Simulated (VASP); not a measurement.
# Mg (P6_3/mmc) in VASP: a series of runs

The runs below take Mg through relaxation of cell and atoms, with LDA.

Everything below comes from runs of VASP 6.6.1. Logs are shortened: lines on timing, memory, paths and dates and some standing lists are left out, and cuts for length are marked.

**1. The cell of the first run**

The structure is hexagonal, space group P6_3/mmc (No. 194). Conventional cell: a = 3.209 Å, b = 3.209 Å, c = 5.210 Å, α = 90.00°, β = 90.00°, γ = 120.00°. Mg (site symmetry -6m2) has 12 Mg at 3.20 to 3.21 Å within 4.2 Å.

**2. Relaxation of cell and atoms, LDA**

INCAR reads:

```
PREC     = Accurate       # precision mode
ENCUT    = 600            # plane-wave cutoff, eV
EDIFF    = 1E-7           # SCF threshold, eV
ISMEAR   = 0              # smearing method
SIGMA    = 0.1            # smearing width, eV
LREAL    = F              # projectors in reciprocal space
LASPH    = T              # aspherical terms in the spheres
NELM     = 120            # most SCF steps
ALGO     = Normal         # electronic algorithm
ISIF     = 3              # what is computed and relaxed
LWAVE    = F              # write WAVECAR
LCHARG   = F              # write CHGCAR
GGA      = CA             # functional
IBRION   = 2              # ionic algorithm
NSW      = 100            # ionic steps
EDIFFG   = -0.002         # ionic threshold
GGA_COMPAT= F            
NELMIN   = 4
```

KPOINTS reads:

```
regular mesh
0
Gamma
  12 12 8
```

POSCAR reads:

```
Mg
1.0
    3.2093000000      0.0000000000      0.0000000000
   -1.6046500000      2.7793353300      0.0000000000
    0.0000000000      0.0000000000      5.2103000000
Mg
2
Direct
    0.3333333300      0.6666666700      0.2500000000
    0.6666666700      0.3333333300      0.7500000000
```

Potentials or basis: VASP PAW LDA potentials, release 64 (Mg_sv).

Run with:

```console
> cat potpaw_LDA.64/Mg_sv/POTCAR > POTCAR
> mpirun -np 1 vasp_std > vasp.out
```

OUTCAR:

```text
PREC = Accurate
   ENCUT = 600
   EDIFF = 1E-7
   ISMEAR = 0
   LREAL = F
   LASPH = T
   NELM = 120
   ISIF = 3
   GGA = CA
   IBRION = 2
   NSW = 100
   EDIFFG = -0.002
   NELMIN = 4

 ion  position               nearest neighbor table
   1  0.333  0.667  0.250-
   2  0.667  0.333  0.750-

  LATTYP: Found a hexagonal cell.
 ALAT       =     3.2093000000
 C/A-ratio  =     1.6235004518

  Lattice vectors:

 A1 = (   3.2093000000,   0.0000000000,   0.0000000000)
 A2 = (  -1.6046500000,   2.7793353300,   0.0000000000)
 A3 = (   0.0000000000,   0.0000000000,   5.2103000000)

Analysis of symmetry for initial positions (statically):
=====================================================================
 Subroutine PRICEL returns:
 Original cell was already a primitive cell.

 Routine SETGRP: Setting up the symmetry group for a
 hexagonal supercell.

 Subroutine GETGRP returns: Found 24 space group operations
 (whereof 12 operations were pure point group operations)
 out of a pool of 24 trial point group operations.

The static configuration has the point symmetry D_3d.
 The point group associated with its full space group is D_6h.

Analysis of symmetry for dynamics (positions and initial velocities):
=====================================================================
 Subroutine PRICEL returns:
 Original cell was already a primitive cell.

 Routine SETGRP: Setting up the symmetry group for a
 hexagonal supercell.

 Subroutine GETGRP returns: Found 24 space group operations
 (whereof 12 operations were pure point group operations)
 out of a pool of 24 trial point group operations.

The dynamic configuration has the point symmetry D_3d.
 The point group associated with its full space group is D_6h.

 Subroutine INISYM returns: Found 24 space group operations
 (whereof 12 operations are pure point group operations),
 and found     1 'primitive' translations

----------------------------------------------------------------------------------------

                                     Primitive cell

  volume of cell :      46.4744

  direct lattice vectors                    reciprocal lattice vectors
     3.209300000  0.000000000  0.000000000     0.311594429  0.179899127  0.000000000
    -1.604650000  2.779335330  0.000000000     0.000000000  0.359798254  0.000000000
     0.000000000  0.000000000  5.210300000     0.000000000  0.000000000  0.191927528

  length of vectors
     3.209300000  3.209300001  5.210300000     0.359798255  0.359798254  0.191927528

  position of ions in fractional coordinates (direct lattice)
     0.333333330  0.666666670  0.250000000
     0.666666670  0.333333330  0.750000000

  ion indices of the primitive-cell ions
   primitive index   ion index
                 1           1
                 2           2

----------------------------------------------------------------------------------------

 KPOINTS: regular mesh

Automatic generation of k-mesh.
 Grid dimensions read from file:
 generate k-points for:   12   12    8

 Generating k-lattice:

  Cartesian coordinates                     Fractional coordinates (reciprocal lattice)
     0.025966202  0.014991594  0.000000000     0.083333333 -0.000000000  0.000000000
     0.000000000  0.029983188  0.000000000     0.000000000  0.083333333  0.000000000
     0.000000000  0.000000000  0.023990941     0.000000000  0.000000000  0.125000000

  Length of vectors
     0.029983188  0.029983188  0.023990941

  Shift w.r.t. Gamma in fractional coordinates (k-lattice)
     0.000000000  0.000000000  0.000000000

 Subroutine IBZKPT returns following result:
 ===========================================

 Found     95 irreducible k-points:

 Following reciprocal coordinates:
            Coordinates               Weight
  0.000000  0.000000  0.000000      1.000000
  0.083333 -0.000000  0.000000      6.000000
  0.166667  0.000000  0.000000      6.000000
  0.250000 -0.000000  0.000000      6.000000
  0.333333  0.000000  0.000000      6.000000
  0.416667  0.000000  0.000000      6.000000
[... 16 lines left out ...]
  0.250000 -0.000000  0.125000     12.000000
  0.333333  0.000000  0.125000     12.000000
 [... further k-points ...]
   k-points           NKPTS =     95   k-points in BZ     NKDIM =     95   number of bands    NBANDS=     14
   number of dos      NEDOS =    301   number of ions     NIONS =      2
   total plane-waves  NPLWV =  32928
   dimension x,y,z NGX =    28 NGY =   28 NGZ =   42
   dimension x,y,z NGXF=    56 NGYF=   56 NGZF=   84
   ions per type =               2
   NGX,Y,Z   is equivalent  to a cutoff of  14.50, 14.50, 13.40 a.u.
   NGXF,Y,Z  is equivalent  to a cutoff of  29.01, 29.01, 26.80 a.u.
 SYSTEM =  unknown system
   PREC   = accura    normal or accurate (medium, high low for compatibility)
   ISTART =      0    job   : 0-new  1-cont  2-samecut
   ICHARG =      2    charge: 1-file 2-atom 10-const
   ISPIN  =      1    spin polarized calculation?
   LNONCOLLINEAR =      F non collinear calculations
   LSORBIT =      F    spin-orbit coupling
   LASPH  =      T    aspherical Exc in radial PAW
   ENCUT  =  600.0 eV  44.10 Ry    6.64 a.u.   6.41  6.41 10.41*2*pi/ulx,y,z
   NELM   =    120;   NELMIN=  4; NELMDL= -5     # of ELM steps
   EDIFF  = 0.1E-06   stopping-criterion for ELM
   LREAL  =      F    real-space projection
   EDIFFG = -.2E-02   stopping-criterion for IOM
   NSW    =    100    number of steps for IOM
   IBRION =      2    ionic relax: 0-MD 1-quasi-New 2-CG
   NFREE  =      1    steps in history (QN), initial steepest desc. (CG)
   ISIF   =      3    stress and relaxation
   ISYM   =      2    0-nonsym 1-usesym 2-fastsym
   POTIM  = 0.5000    time-step for ionic-motion
   TEBEG  =    0.0;   TEEND  =   0.0 temperature during run
   PSTRESS=    0.0 pullay stress
   NELECT =      20.0000    total number of electrons
   NUPDOWN=      -1.0000    fix difference up-down
   EMIN   =  10.00;   EMAX   =-10.00  energy-range for DOS
   EFERMI =   0.00;   METHOD = LEGACY
   ISMEAR =     0;   SIGMA  =   0.10  broadening in eV -4-tet -1-fermi 0-gaus
   EFERMI_NEDOS =   21; number of points for ismear=-14 and -15
   IALGO  =     38    algorithm
   IMIX   =      4    mixing-type and parameters
     AMIX     =   0.40;   BMIX     =  1.00
     AMIX_MAG =   1.60;   BMIX_MAG =  1.00
  volume/ion in A,a.u.               =      23.24       156.81
  Fermi-wavevector in a.u.,A,eV,Ry     =   1.235986  2.335675 20.785090  1.527661
  Thomas-Fermi vector in A             =   2.370613
   LORBIT       =      0    0 simple, 1 ext, 2 COOP (PROOUT), +10 PAW based schemes
   GGA     = CA    functional components
   LHFCALC =     F    Hartree Fock is set to
   AEXX    =    0.0000 exact exchange contribution
   IVDW    =     0    specifies the selected vdW correction
   LEPSILON=     F    determine dielectric tensor
   LRPA    =     F    only Hartree local field effects (RPA)
 conjugate gradient relaxation of ions
 non-spin polarized calculation
 Gauss-broadening in eV      SIGMA  =   0.10
  energy-cutoff  :      600.00
  volume of cell :       46.47
 maximum number of plane-waves:      1578
 NGX is ok and might be reduce to    28
   NGX = 13   NGY = 13   NGZ = 21

--------------------------------------- Ionic step        1  -------------------------------------------

 number of electron      19.9999995 magnetization

 Free energy of the ion-electron system (eV)
  ---------------------------------------------------
  ext. energy  EPLUGINS =         0.00000000
  ---------------------------------------------------
  free energy    TOTEN  =        -3.54031135 eV

  energy without entropy =       -3.53520716  energy(sigma->0) =       -3.53775926

------------------------ aborting loop because EDIFF is reached ----------------------------------------

  FORCE on cell =-STRESS in cart. coord.  units (eV):
  Direction    XX          YY          ZZ          XY          YZ          ZX
  --------------------------------------------------------------------------------------
  -------------------------------------------------------------------------------------
  Total       -0.7368318     -0.7368318     -0.9939771      0.0000000     -0.0000000      0.0000000
  in kB      -25.4018272    -25.4018272    -34.2667543      0.0000000     -0.0000000      0.0000000
  external PRESSURE =     -28.3568029 kB  Pullay stress =       0.0000000 kB
[... 89 lines left out ...]
  FREE ENERGIE OF THE ION-ELECTRON SYSTEM (eV)
  ---------------------------------------------------
  free  energy   TOTEN  =        -3.5781412658 eV

  energy  without entropy=       -3.5741498113  energy(sigma->0) =       -3.57614554

[... ionic steps 4 to 7 ...]

--------------------------------------- Ionic step        8  -------------------------------------------

 number of electron      20.0000014 magnetization

------------------------ aborting loop because EDIFF is reached ----------------------------------------

  FORCE on cell =-STRESS in cart. coord.  units (eV):
  Direction    XX          YY          ZZ          XY          YZ          ZX
  --------------------------------------------------------------------------------------
  -------------------------------------------------------------------------------------
  Total        0.0145223      0.0145223      0.0174709      0.0000000      0.0000000      0.0000000
  in kB        0.5461418      0.5461418      0.6570293      0.0000000      0.0000000      0.0000000
  external PRESSURE =       0.5831043 kB  Pullay stress =       0.0000000 kB
[... 57 lines left out ...]
  energy  without entropy=       -3.5747448297  energy(sigma->0) =       -3.57666337

--------------------------------------- Ionic step       10  -------------------------------------------

 number of electron      20.0000014 magnetization

 Free energy of the ion-electron system (eV)
  ---------------------------------------------------
  ext. energy  EPLUGINS =         0.00000000
  ---------------------------------------------------
  free energy    TOTEN  =        -3.57858231 eV

  energy without entropy =       -3.57474623  energy(sigma->0) =       -3.57666427

 E-fermi :   2.5284     XC(G=0):  -9.2175

 val. band max:        2.4767998925   @ k =   0.3333   0.0833   0.1250
 cond. band min:       2.5309901221   @ k =   0.4167   0.1667   0.5000
 fundamental gap:      0.0541902296
 Fermi energy:         2.5283894607

 k-point     1 :       0.0000    0.0000    0.0000
  band No.  band energies     occupation
      1     -72.5058      2.00000
      2     -72.5007      2.00000
      3     -40.0267      2.00000
      4     -39.9870      2.00000
      5     -39.9870      2.00000
      6     -39.9802      2.00000
      7     -39.9796      2.00000
      8     -39.9796      2.00000
      9      -4.6270      2.00000
     10       0.9354      2.00000
     11       1.5159      2.00000
     12      13.7211      0.00000
     13      13.7211      0.00000
     14      13.8752      0.00000
[... 375 lines left out ...]
 k-point    24 :       0.3333    0.0000    0.1250
  band No.  band energies     occupation
      1     -72.5026      2.00000
      2     -72.4999      2.00000
      3     -40.0156      2.00000
      4     -40.0068      2.00000
      5     -40.0036      2.00000
      6     -39.9939      2.00000
      7     -39.9870      2.00000
      8     -39.9841      2.00000
      9      -2.2942      2.00000
     10       1.9405      2.00000
     11       3.9752      0.00000
     12       5.1747      0.00000
     13       8.1831      0.00000
     14      10.1470      0.00000

 [... further k-points ...]
[... 5 lines left out ...]
  --------------------------------------------------------------------------------------
  -------------------------------------------------------------------------------------
  Total        0.0002724      0.0002724      0.0028031     -0.0000000     -0.0000000      0.0000000
  in kB        0.0102314      0.0102314      0.1052965     -0.0000000     -0.0000000      0.0000000
  external PRESSURE =       0.0419197 kB  Pullay stress =       0.0000000 kB
[... 17 lines left out ...]
  FREE ENERGIE OF THE ION-ELECTRON SYSTEM (eV)
  ---------------------------------------------------
  free  energy   TOTEN  =        -3.5785823053 eV

  energy  without entropy=       -3.5747462303  energy(sigma->0) =       -3.57666427

 reached required accuracy - stopping structural energy minimisation
```

It took 3.1 min on 1 thread of AMD EPYC 9R45 (Zen 5), shared host; peak memory 0.16 GiB.

Results:

```
Free energy                           : -3.5786 eV
Relaxed volume                        : 21.33 Å³/atom
Relaxed cell                          : a = 3.138 Å, b = 3.138 Å, c = 5.002 Å, α = 90.00°, β = 90.00°, γ = 120.00°
Space group after relaxing (to 0.1 Å) : P6_3/mmc (No. 194)
Energy gained by relaxing             : 19.1 meV/atom
Ionic steps                           : 10
Pressure after relaxing               : 0.0 GPa
Band gap on the k mesh                : zero (bands 10 and 11 overlap by 2.06 eV)
```

The path:
| step | energy change (eV) | largest force (eV/Å) | pressure (GPa) | volume (Å³) |
| --- | --- | --- | --- | --- |
| 1 | 0.0000 | 0.0000 | -2.84 | 46.47 |
| 2 | -0.0340 | 0.0000 | -0.97 | 43.76 |
| 3 | -0.0378 | 0.0000 | -0.01 | 42.65 |
| 4 | -0.0378 | 0.0000 | 0.06 | 42.57 |
| 5 | -0.0381 | 0.0000 | 0.11 | 42.59 |
| 6 | -0.0382 | 0.0000 | 0.13 | 42.61 |
| 7 | -0.0383 | 0.0000 | 0.04 | 42.60 |
| 8 | -0.0383 | 0.0000 | 0.06 | 42.60 |
| 9 | -0.0383 | 0.0000 | -0.02 | 42.67 |
| 10 | -0.0383 | 0.0000 | 0.00 | 42.65 |

Final structure:
```
Mg
1.0
     3.13769    0.00000    0.00000
    -1.56884    2.71732    0.00000
     0.00000    0.00000    5.00241
Mg
2
Direct
  0.33333 0.66667 0.25000
  0.66667 0.33333 0.75000
```

Caveat: the cutoff is under 1.25 times the usual one of these potentials, so pressure, stress and relaxed cells hold a basis-set (Pulay) error. Zero-point motion and thermal expansion aren't in these numbers.

(Part 1 of 2 ends here.)

The «fundamental gap» in VASP's log is the distance between the sampled levels on either side of the Fermi energy, which even a metal has on a finite mesh.

Checking the settings:

There is a fault in the input of one of the VASP runs behind these results (Mg, LDA, 12×12×8 mesh, Mg_sv). ENCUT = 600 eV leaves little margin over the default cutoff (ENMAX) of the Mg_sv potential. An incomplete basis shows most in the stress, where it acts as a false pressure (Pulay stress), and so also in a relaxed cell. The usual choice for stresses is about 1.3 times the largest ENMAX.

The run was repeated with this line in the INCAR, all else as before:

```
ENCUT = 650
```

|  | first run | second run |
| --- | --- | --- |
| relaxed volume per atom (Å³) | 21.33 | 21.22 |
| relaxed length of the first cell vector (Å) | 3.138 | 3.132 |
| relaxed length of the third cell vector (Å) | 5.002 | 4.997 |

Here the values hardly move, which could only be known by checking.

Both runs used VASP 6.6.1, the later one in a build with local bug fixes that don't change this comparison. The second took 224 s on one core of an Intel Xeon 6975P-C, on a shared host.
